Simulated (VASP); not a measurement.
# BaTe: band edges, masses and strain, part 6 of 6

Wanted: where the band edges of BaTe lie, how heavy the carriers are and how strain moves the gap. The start is a computed cell from the Materials Project.

VASP 6.6.1, plane waves and PAW; the level of theory is named at each step.

So far, least gap on mesh and path (eV): step 3 (bands on a dense mesh, LDA) 0.667; step 5 (bands with spin-orbit coupling, LDA, spin-orbit coupling) 0.624; step 8 (bands on the mesh of the strain series, LDA) 0.661; step 10 (bands of the strained cell, strain hydrostatic -0.5 %, LDA) 0.626; step 14 (bands of the strained cell, strain along x -0.5 %, LDA) 0.622.

## Step 18: Orbitals for bands with HSE06

This step: PBE; plane waves and PAW (Ba_sv, Te) (VASP 6.6.1).

The hybrid starts from PBE orbitals, which saves many expensive cycles.

File INCAR:

```
SYSTEM = BaTe
PREC = Accurate
ENCUT = 400
EDIFF = 1E-05
NELM = 100
ISMEAR = 0
SIGMA = 0.02
LREAL = .FALSE.
ALGO = Normal
GGA = PE
NBANDS = 14
LORBIT = 11
LWAVE = .TRUE.
LCHARG = .FALSE.
KPAR = 4
```

File POSCAR:

```
BaTe
1.0
    4.2624660000      0.0000000000      0.0000000000
    0.0000000000      4.2624660000      0.0000000000
    0.0000000000      0.0000000000      4.2624660000
Ba Te
1 1
Direct
    0.0000000000      0.0000000000      0.0000000000
    0.5000000000      0.5000000000      0.5000000000
```

File KPOINTS:

```
Automatic mesh
0
Gamma
4 4 4
0 0 0
```

Potentials, in the order of the species: Ba_sv and Te (LDA family, release 64).

Run with:

```
mpirun -np 4 vasp_std
```

Output:

```text
[banner, memory and clock lines left out]
running    4 mpi-ranks, on    1 nodes
 distrk:  each k-point on    1 cores,    4 groups
 distr:  one band on    1 cores,    1 groups

 POSCAR found type information on POSCAR BaTe
 POSCAR found :  2 types and       2 ions
|                                                                             |
|               ----> ADVICE to this user running VASP <----                  |
|                                                                             |
|     You enforced a specific xc type in the INCAR file but a different       |
|     [... a line on the potential file left out ...]
|     I HOPE YOU KNOW WHAT YOU ARE DOING!                                     |
|                                                                             |

 LDA part: xc-table for (Slater+PW92), standard interpolation
 POSCAR, INCAR and KPOINTS ok, starting setup
 FFT: planning ... GRIDC
 FFT: planning ... GRID_SOFT
 FFT: planning ... GRID
 WAVECAR not read
 entering main loop
       N       E                     dE             d eps       ncg     rms          rms(c)
DAV:   1     0.735286948350E+02    0.73529E+02   -0.56679E+03   280   0.794E+02
DAV:   2    -0.435500019791E+01   -0.77884E+02   -0.73352E+02   380   0.150E+02
DAV:   3    -0.822552077267E+01   -0.38705E+01   -0.38405E+01   378   0.364E+01
DAV:   4    -0.832549314270E+01   -0.99972E-01   -0.99941E-01   366   0.624E+00
DAV:   5    -0.832878002734E+01   -0.32869E-02   -0.32868E-02   386   0.825E-01    0.388E+00
DAV:   6    -0.822324822137E+01    0.10553E+00   -0.11270E-01   352   0.190E+00    0.249E+00
DAV:   7    -0.822064102463E+01    0.26072E-02   -0.10974E-01   354   0.196E+00    0.751E-01
DAV:   8    -0.822451276008E+01   -0.38717E-02   -0.20420E-02   316   0.790E-01    0.193E-01
DAV:   9    -0.822454648562E+01   -0.33726E-04   -0.11476E-03   346   0.195E-01    0.858E-02
DAV:  10    -0.822467999039E+01   -0.13350E-03   -0.40305E-04   298   0.130E-01    0.234E-02
DAV:  11    -0.822468557674E+01   -0.55864E-05   -0.35444E-05   370   0.324E-02
   1 F= -.82246856E+01 E0= -.82246856E+01  d E =-.139478E-32
 writing wavefunctions
```

Wall time 4.8 s (4 MPI ranks of Intel Xeon Platinum 8488C (Sapphire Rapids), shared host); peak memory 0.59 GiB; 17 s of CPU time.

OUTCAR, selected parts (step 18):

```text
   k-points           NKPTS =     10   k-points in BZ     NKDIM =     10   number of bands    NBANDS=     14

   NELECT =      16.0000    total number of electrons

 E-fermi :   4.0560

 k-point     1 :       0.0000    0.0000    0.0000
  band No.  band energies     occupation
    ...
      4      -9.3092      2.00000
      5      -6.4825      2.00000
      6       3.5127      2.00000
      7       3.5127      2.00000
      8       3.5127      2.00000
      9       4.6696      0.00000
     10       4.6696      0.00000
     11       6.2278      0.00000
     12       8.4032      0.00000
     13       8.4032      0.00000
    ...

  Total        0.0556983      0.0556983      0.0556983     -0.0000000     -0.0000000     -0.0000000
  in kB        1.1523110      1.1523110      1.1523110     -0.0000000     -0.0000000     -0.0000000
  external PRESSURE =       1.1523110 kB  Pullay stress =       0.0000000 kB

  FREE ENERGIE OF THE ION-ELECTRON SYSTEM (eV)
  ---------------------------------------------------
  free  energy   TOTEN  =        -8.2246855767 eV

  energy  without entropy=       -8.2246855767  energy(sigma->0) =       -8.22468558

[... 7 parts as in an earlier step ...]

[... 10 further parts left out ...]
```

The PAW data sets were made with LDA, a small mismatch for this functional.

A gap read on the k-mesh alone can miss the band edges.

This step gave:

```yaml
scf_cycles: 11
bands: 14
irreducible_k_points: 10
symmetry_operations: 48
free_energy_toten: -8.225 eV
fermi_energy: 4.056 eV
pressure: 0.1152 GPa
valence_top_at_k: 0.5, 0.5, 0
least_direct_gap_at_k: 0.5, 0.5, 0
gap_on_the_k_mesh: 0.7786 eV
least_direct_gap_on_the_k_mesh: 0.9723 eV
```

At this level the gap is 0.78 eV on the k-mesh of the self-consistent run, which can miss the band edges.

## Step 19: Bands with HSE06

This step: HSE06; plane waves and PAW (Ba_sv, Te) (VASP 6.6.1).

A quarter of screened exact exchange corrects much of the semilocal gap error; its cost forces a coarser mesh.

File INCAR:

```
SYSTEM = BaTe
PREC = Accurate
ENCUT = 400
EDIFF = 1E-06
NELM = 100
ISMEAR = 0
SIGMA = 0.02
LREAL = .FALSE.
ALGO = Normal
LHFCALC = .TRUE.
AEXX = 0.25
GGA = PE
HFSCREEN = 0.2
LASPH = .TRUE.
NBANDS = 14
PRECFOCK = Fast
LORBIT = 11
LWAVE = .FALSE.
LCHARG = .FALSE.
KPAR = 4
ISIF = 2
```

POSCAR is that of step 18.

KPOINTS is that of step 18.

File KPOINTS_OPT:

```
Line mode
8
Line-mode
Reciprocal
  0.00000000   0.00000000   0.00000000 GAMMA
  0.00000000   0.50000000   0.00000000 X

  0.00000000   0.50000000   0.00000000 X
  0.50000000   0.50000000   0.00000000 M

  0.50000000   0.50000000   0.00000000 M
  0.00000000   0.00000000   0.00000000 GAMMA

  0.00000000   0.00000000   0.00000000 GAMMA
  0.50000000   0.50000000   0.50000000 R

  0.50000000   0.50000000   0.50000000 R
  0.00000000   0.50000000   0.00000000 X

  0.50000000   0.50000000   0.00000000 M
  0.50000000   0.50000000   0.50000000 R
```

The WAVECAR or CHGCAR of an earlier step is read.

Run with:

```
mpirun -np 4 vasp_std
```

Output:

```text
[banner, memory and clock lines left out]
running    4 mpi-ranks, on    1 nodes
 distrk:  each k-point on    1 cores,    4 groups
 distr:  one band on    1 cores,    1 groups

 POSCAR found type information on POSCAR BaTe
 POSCAR found :  2 types and       2 ions
 [... a notice as in an earlier step ...]

 LDA part: xc-table for (Slater+PW92), standard interpolation
 found WAVECAR, reading the header
 POSCAR, INCAR and KPOINTS ok, starting setup
 FFT: planning ... GRIDC
 FFT: planning ... GRID_SOFT
 FFT: planning ... GRID
 reading WAVECAR
 the WAVECAR file was read successfully
 initial charge from wavefunction
 entering main loop
       N       E                     dE             d eps       ncg     rms          rms(c)
DAV:   1    -0.942826294522E+01   -0.94283E+01   -0.91774E-01   280   0.603E+00    0.971E+00
DAV:   2    -0.943356903434E+01   -0.53061E-02   -0.36885E-02   336   0.110E+00    0.620E+00
DAV:   3    -0.943187182245E+01    0.16972E-02   -0.16182E-03   304   0.284E-01    0.375E+00
DAV:   4    -0.943142108608E+01    0.45074E-03   -0.57242E-04   328   0.149E-01    0.228E+00
DAV:   5    -0.943130944370E+01    0.11164E-03   -0.15085E-04   354   0.725E-02    0.137E+00
DAV:   6    -0.943127189370E+01    0.37550E-04   -0.33043E-05   396   0.327E-02    0.808E-01
DAV:   7    -0.943126092072E+01    0.10973E-04   -0.73545E-06   366   0.162E-02    0.480E-01
DAV:   8    -0.943125712584E+01    0.37949E-05   -0.26403E-06   334   0.936E-03    0.282E-01
DAV:   9    -0.943125665200E+01    0.47384E-06   -0.76332E-07   230   0.553E-03
   1 F= -.94312567E+01 E0= -.94312567E+01  d E =-.254237E-16
 Start KPOINTS_OPT (optional k-point list driver)
k-point batch [1-10\48]
       N       E                     dE             ncg
DAV:   1    -0.258421695466E+03   -0.20468E+04      280
DAV:   2    -0.111795450491E+04   -0.85953E+03      380
DAV:   3    -0.120127809847E+04   -0.83324E+02      346
DAV:   4    -0.120389937876E+04   -0.26213E+01      430
DAV:   5    -0.120394745739E+04   -0.48079E-01      346
DAV:   6    -0.120394834806E+04   -0.89067E-03      402
DAV:   7    -0.120394836916E+04   -0.21094E-04      340
DAV:   8    -0.120394836935E+04   -0.19667E-06      218
[...]
k-point batch [41-48\48]
       N       E                     dE             ncg
DAV:   1     0.283690806841E+03   -0.40266E+04      224
DAV:   2    -0.269365905172E+03   -0.55306E+03      302
DAV:   3    -0.313124233088E+03   -0.43758E+02      278
DAV:   4    -0.314249586612E+03   -0.11254E+01      354
DAV:   5    -0.314270530639E+03   -0.20944E-01      334
DAV:   6    -0.314270800122E+03   -0.26948E-03      336
DAV:   7    -0.314270803389E+03   -0.32674E-05      258
DAV:   8    -0.314270803470E+03   -0.81229E-07      232
```

Elapsed: 3.8 min, on 4 MPI ranks; peak memory 1.1 GiB.

From OUTCAR (step 19):

```text
   k-points           NKPTS =     10   k-points in BZ     NKDIM =     64   number of bands    NBANDS=     14

   NELECT =      16.0000    total number of electrons

  exchange ACFDT corr.  =         0.00000000  see jH, gK, PRB 81, 115126

 E-fermi :   3.5492

 k-point     1 :       0.0000    0.0000    0.0000
  band No.  band energies     occupation
    ...
      4     -10.7146      2.00000
      5      -7.8823      2.00000
      6       3.0129      2.00000
      7       3.0129      2.00000
      8       3.0129      2.00000
      9       4.9349      0.00000
     10       4.9349      0.00000
     11       6.5025      0.00000
     12       8.9216      0.00000
     13       8.9216      0.00000
    ...

  Total       -0.2394966     -0.2394966     -0.2394966     -0.0000000      0.0000000      0.0000000
  in kB       -4.9548113     -4.9548113     -4.9548113     -0.0000000      0.0000000      0.0000000
  external PRESSURE =      -4.9548113 kB  Pullay stress =       0.0000000 kB

 POSITION                                       TOTAL-FORCE (eV/Angst)
 -----------------------------------------------------------------------------------
      0.00000      0.00000      0.00000         0.000000      0.000000      0.000000
      2.13123      2.13123      2.13123         0.000000      0.000000      0.000000
 -----------------------------------------------------------------------------------
    total drift:                               -0.000000     -0.000000     -0.000000

  FREE ENERGIE OF THE ION-ELECTRON SYSTEM (eV)
  ---------------------------------------------------
  free  energy   TOTEN  =        -9.4312566520 eV

  energy  without entropy=       -9.4312566520  energy(sigma->0) =       -9.43125665

[... 7 parts as in an earlier step ...]

[... 9 further parts left out ...]
```

The k-mesh is coarse for exact exchange; levels may shift by about 0.1 eV on a finer one.

Numbers from this step:

```
SCF cycles                        : 9
free energy (TOTEN)               : -9.431 eV
Fermi energy                      : 3.549 eV
pressure                          : -0.4955 GPa
least gap on mesh and path        : 1.496 eV
least direct gap on mesh and path : 1.684 eV
```

Electronic bands along the path, in eV, zero at the valence-band top; v1 is the highest filled band, c1 the lowest empty one:

```csv
point,v3,v2,v1,c1,c2,c3,c4
Γ,-0.43,-0.43,-0.43,1.50,1.50,3.06,5.48
0.43 of the way,-2.10,-0.61,-0.61,1.78,2.78,4.59,5.65
X,-3.67,-0.91,-0.91,2.42,5.58,5.69,5.92
0.43 of the way,-3.19,-1.55,-0.62,2.57,4.31,4.72,5.29
M,-2.27,-2.27,0.00,1.68,3.28,3.72,3.72
0.57 of the way,-2.23,-1.51,-0.60,2.41,3.63,3.94,4.63
Γ,-0.43,-0.43,-0.43,1.50,1.50,3.06,5.48
0.43 of the way,-1.89,-1.70,-1.70,3.29,3.29,4.74,5.42
R,-3.14,-3.14,-3.14,5.49,5.49,5.49,7.34
0.43 of the way,-2.82,-2.47,-1.66,3.32,3.77,4.02,6.75
X,-3.67,-0.91,-0.91,2.42,5.58,5.69,5.92
jump to M,-2.27,-2.27,0.00,1.68,3.28,3.72,3.72
0.57 of the way,-2.83,-2.83,-2.24,3.41,4.62,4.62,6.14
R,-3.14,-3.14,-3.14,5.49,5.49,5.49,7.34
```

Of the projections kept (Ba, Te), the largest for each band there; the rest of the weight can lie on other orbitals:

```csv
point,v3,v2,v1,c1,c2,c3,c4
Γ,Te 0.95,Te 0.95,Te 0.95,Ba 0.94,Ba 0.94,Te 0.52,Ba 0.95
X,Te 0.82,Te 0.84,Te 0.84,Ba 1.00,Te 1.00,Te 0.58,Ba 0.77
M,Te 0.86,Te 0.86,Te 1.00,Ba 0.92,Ba 0.75,Ba 0.92,Ba 0.92
Γ,Te 0.95,Te 0.95,Te 0.95,Ba 0.94,Ba 0.94,Te 0.52,Ba 0.95
R,Te 0.79,Te 0.79,Te 0.79,Ba 0.64,Ba 0.64,Ba 0.64,Ba 0.70
X,Te 0.82,Te 0.84,Te 0.84,Ba 1.00,Te 1.00,Te 0.58,Ba 0.77
```

The electronic bands as a text plot (rows in eV, shown from -3.7 to 3.7 only):

```
    3.6 |    +       + ++ ++ ++ ++ ++      +        ++    +
    3.3 | +           ++++             ++          +++       +
    3.0 |+                        +
    2.6 |   +     ++        +  +     ++               +++   +
    2.3 |  +   +++  +     ++ ++                          +
    2.0 |    ++      +   +     +   ++                      +
    1.7 | +++         +++       ++                        +
    1.4 |++                       +
    1.1 |
    0.8 |
    0.5 |
    0.2 |
   -0.1 |            *****
   -0.4 |***        *     ***  ****                       *
   -0.7 | * **** ***         ** ** **                 ***
   -1.1 |       **             *   ****             ** *** *
   -1.4 |  *      *          **                       *
   -1.7 |          *           *     ****          *        *
   -2.0 |   *       **    ***          ****         **
   -2.3 |             ****   **          ***     **       *  *
   -2.6 |    *       *    ***              *       *       ** *
   -2.9 |           *                       **  ******       ***
   -3.2 |     *    *                          ***     *        **
   -3.5 |      ****                                    ***
         Γ      X      M          Γ            R        X|M     R
```

At this level the gap is 1.50 eV.

## Step 20: Results

* gap, LDA: 0.667 eV
* gap with spin-orbit coupling: 0.624 eV
* gap, HSE06 without spin-orbit coupling: 1.50 eV
* electron masses, over edge bands and x, y, z, with spin-orbit coupling: 0.13 to 1.5 electron masses
* hole masses, over edge bands and x, y, z, with spin-orbit coupling: 0.12 to 0.58 electron masses
* mean electronic dielectric constant: 8.94

What this shows: In this Pm-3m structure, which need not be the stable phase, the LDA gap is 0.67 eV and indirect; the smallest direct gap is 0.84 eV. Spin-orbit coupling changes the gap by -0.04 eV. HSE06, on a coarser mesh, gives 1.50 eV, 0.83 eV more. The two step lengths give masses within 4 % of each other, so the edges are near parabolic along x, y and z; other directions were not tested. Stretching all axes by 0.5 % moves the gap by +34 meV. Where a small direct gap sets a mass, a semilocal functional that makes the gap too small makes the mass too light; phonons, excitons and temperature are left out.

## Going back: too coarse a k mesh for the dielectric tensor

The run discussed here is from an earlier part, so its input isn't shown above.

The dielectric tensor of the phonon run of BaTe at LDA comes from a 10×10×10 mesh. It converges far more slowly with the k mesh than the energy does, because the transitions with the least energy weigh most and often lie in a small part of the zone. VASP doesn't warn of that, so only denser meshes can show it.

The rerun has a denser mesh (without the modes, to save time). Changes to INCAR:

```diff
-IBRION = 8
```

KPOINTS:

```
Automatic mesh
0
Gamma
20 20 20
0 0 0
```

The runs side by side:

| run | k mesh | ε∞ xx | wall time |
| --- | --- | --- | --- |
| first run | 10×10×10 | 8.942 | 4.4 min |
| the same again | 10×10×10 | 8.942 | 2.2 min |
| test | 15×15×15 | 8.666 | 3.3 min |
| rerun | 20×20×20 | 8.618 | 8.9 min |

The last step of the series changes these results by at most 0.049 in ε∞, which is about how well the rerun is converged in this setting. The first run was on 4 MPI ranks of Intel Xeon Platinum 8488C (Sapphire Rapids), shared host. The new runs used another build of VASP 6.6.1, on 4 MPI ranks of AMD EPYC (Zen 3) in a virtual machine, shared host.

ε∞ xx goes from 8.942 to 8.618 (-3.6 %). These values supersede the first ones. Other numbers and conclusions above still rest on the first settings, and may be off too.

[Lines on the potential files, build, host, timing and source positions are cut from VASP's logs without a mark.]

[Logs are printed without paths, hosts, clocks, repeated set-up lines and the standing remarks that a program may print on its own settings, such as how far it seeks lower states.]

[Hosts, paths, dates, database ids (printed as entryN), source tags and the programs' standing remarks are cut or masked in the printed files.]

[In band tables of VASP the shares of atoms and orbitals are scaled to a sum of 1 inside the atoms' spheres.]
